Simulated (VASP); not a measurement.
## OsBrCl: relaxation of cell and atoms with LDA

The system is OsBrCl, a slab with vacuum.

```
CELL_PARAMETERS angstrom
3.74955 0.00000 0.00000
-1.87477 3.24720 0.00000
0.00000 0.00000 29.90623
ATOMIC_POSITIONS crystal
Os 0.00000 0.00000 0.30155
Cl 0.33333 0.66667 0.34116
Br 0.66667 0.33333 0.26011
```

```
Program                : VASP 6.6.1
Task                   : relaxation of cell and atoms
Functional             : LDA
Potentials or basis    : VASP PAW LDA potentials, release 64 (Os, Cl, Br)
Cutoff                 : 600 eV
k mesh                 : 12 × 12 × 1
Occupations            : fermi-dirac, width 0.02 eV
Spin                   : no spin polarisation
Dipole correction      : yes
Further INCAR settings : ALGO = Normal; EDIFF = 1e-06; IBRION = 2; EDIFFG = -0.005; NSW = 80; ISIF = 3
```

The relaxed cell is a = 3.679 Å, b = 3.679 Å, c = 29.589 Å, α = 90.00°, β = 90.00°, γ = 120.00°, the space group after relaxing (to 0.1 Å) is P3m1 (No. 156) and the energy gained by relaxing is 24.2 meV/atom. The ionic steps are 6. The largest force after relaxing is 0.003 eV/Å and the band gap on the k mesh is 1.21 eV (least direct gap 1.22 eV).

Forces on the atoms (eV/Å):
```
Os   0.000  0.000  0.001
Cl   0.000  0.000 -0.003
Br   0.000  0.000  0.002
```

Step by step:
```
step  energy change (eV)  largest force (eV/Å)  pressure (GPa)  volume (Å³)
   1              0.0000                0.7111           -1.07       364.12
   2              0.1194                1.6756            2.26       323.15
   3             -0.0714                0.1472           -0.03       347.54
   4             -0.0714                0.1519            0.00       347.22
   5             -0.0724                0.0441            0.00       346.96
   6             -0.0725                0.0034            0.00       346.85
```

Final structure:
```yaml
crystal:
  lattice:
    - [3.67910, 0.00000, 0.00000]
    - [-1.83955, 3.18620, 0.00000]
    - [0.00000, 0.00000, 29.58908]
  atoms:
    - { symbol: Os, position: [0.00000, 0.00000, 0.30182] }
    - { symbol: Cl, position: [0.33333, 0.66667, 0.34061] }
    - { symbol: Br, position: [0.66667, 0.33333, 0.26039] }
```

Levels at points of the mesh, in eV from the valence-band top:
| k point | band 7 | band 8 | band 9 | band 10 | band 11 | band 12 | band 13 | band 14 | band 15 |
| --- | --- | --- | --- | --- | --- | --- | --- | --- | --- |
| (0.00, 0.00, 0.00) | -3.69 | -3.69 | -1.61 | -1.61 | -0.34 | 2.38 | 2.38 | 2.93 | 4.03 |
| (0.50, 0.00, 0.00) | -5.06 | -4.34 | -1.44 | -0.70 | -0.66 | 2.20 | 2.29 | 4.39 | 4.85 |

Run time: 22 min on 1 thread of Intel Xeon 8259CL (shared host), peak memory 0.52 GiB.

Caveat: the relaxation moved the vacuum too, so the length across it says nothing of the material; spin-orbit coupling is left out, which moves the levels of the heavy elements.

Checking the settings:

A setting needs another look in the VASP run above. ISIF = 3 relaxes the whole cell, including the vector across the vacuum. That length has no physical value to relax to, so the relaxed volume means nothing, and if the vacuum shrinks the periodic images begin to interact. Only the in-plane vectors should relax.

The run was repeated with this line in the INCAR, all else as before:

```
LATTICE_CONSTRAINTS = .TRUE. .TRUE. .FALSE.
```

|  | first run | second run |
| --- | --- | --- |
| length of the vector across the vacuum (Å) | 29.589 | 29.906 |
| relaxed length of the first cell vector (Å) | 3.679 | 3.680 |
| relaxed length of the second cell vector (Å) | 3.679 | 3.680 |
| gap on the k mesh (eV) | 1.21 | 1.21 |

The first run's third vector and volume are artefacts of the relaxation. The in-plane vectors agree to 0.002 Å, so those stand.

Both runs used VASP 6.6.1, the later one in a build with local bug fixes that don't change this comparison. The second took 24 min on one core of an Intel Xeon Platinum 8375C, on a shared host.

Launch command:

```sh
cat potpaw_LDA.64/Os/POTCAR potpaw_LDA.64/Cl/POTCAR potpaw_LDA.64/Br/POTCAR > POTCAR
mpirun -np 1 vasp_std > vasp.out
```
